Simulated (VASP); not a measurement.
Runs of VASP 6.6.1 on Pt. The structure is that of space group P6_3/mmc (No. 194), or close to it. The cells are those of the table. 

| task | cell | k mesh | cutoff (eV) | gap on the mesh (eV) | pressure (GPa) | relaxed volume (Å³/atom) |
| --- | --- | --- | --- | --- | --- | --- |
| relaxation of cell and atoms | relaxed from a = 2.734, b = 2.734, c = 10.020 Å, angles 90.0, 90.0, 120.0°, 4 atoms | 21 × 21 × 6 | 600 | - | 0.0 | 16.22 |
| single point | a = 2.782, b = 2.782, c = 9.364 Å, angles 90.0, 90.0, 120.0°, 4 atoms | 18 × 18 × 6 | 520 | none | -0.5 | - |
| relaxation of cell and atoms | relaxed from a = 4.359, b = 4.359, c = 5.048 Å, angles 90.0, 90.0, 120.0°, 4 atoms | 12 × 12 × 10 | 600 | none | 0.0 | 20.73 |
| single point | a = 2.775, b = 2.775, c = 9.390 Å, angles 90.0, 90.0, 120.0°, 4 atoms | 6 × 6 × 2 | 520 | none | -0.5 | - |
| relaxation of cell and atoms | relaxed from a = 2.775, b = 2.775, c = 9.390 Å, angles 90.0, 90.0, 120.0°, 4 atoms | 9 × 9 × 2 | 600 | - | -0.1 | (a) |

Alike in all rows: level PBE; potentials or basis VASP PAW PBE potentials, release 64 (Pt); no spin polarisation; smearing gaussian 0.1 eV.

Q: Estimate the missing entries.

A: (a) 15.67.

Caveats: some runs use coarse meshes; spin-orbit coupling is left out, which moves the levels of the heavy elements; the bands computed are all filled at some k points, so no gap is given (some runs).

A k mesh can miss the band edges, and the runs leave out spin-orbit coupling on Pt.

A gap of «none» marks levels without a gap at the run's occupations.

Wall times with 4 atoms in the input: PBE single point (2 runs), 62 s to 2.9 min each; PBE cell relaxation (3 runs), 1.7 to 17 min each. They ran on one MPI rank of various AMD EPYC and Intel Xeon processors. Launch command: `mpirun -np 1 vasp_std > vasp.out`. The times give a sense of scale, and aren't a controlled comparison. The hosts were shared, so the times are rough.

A second look at the settings:

The output of one of the VASP runs behind these results (Pt, PBE, 21×21×6 mesh) holds a warning:

```
Your highest band is occupied at some k-points! Unless you are
performing a calculation for an insulator or semiconductor, without
unoccupied bands, you have included TOO FEW BANDS!! Please increase
the parameter NBANDS in file INCAR to ensure that the highest band
is unoccupied at all k-points. It is always recommended to include
a few unoccupied bands to accelerate the convergence of
molecular-dynamics runs (even for insulators or semiconductors),
since the presence of unoccupied bands improves wavefunction
prediction and helps to suppress 'band-crossings'.
```

With 24 bands the highest one wasn't always empty. A run without an empty band can't tell whether further states should be occupied, and if they should, its results are off.

So the calculation was run again with this line in the INCAR, and nothing else changed:

```
NBANDS = 34
```

The warning no longer appears.

|  | first run | second run |
| --- | --- | --- |
| relaxed volume per atom (Å³) | 16.22 | 16.22 |

Here the values hardly move, which could only be known by checking.

Both runs used VASP 6.6.1, the later one in a build with local bug fixes. The second took 16 min on one core of an Intel Xeon Platinum 8375C, on a shared host.
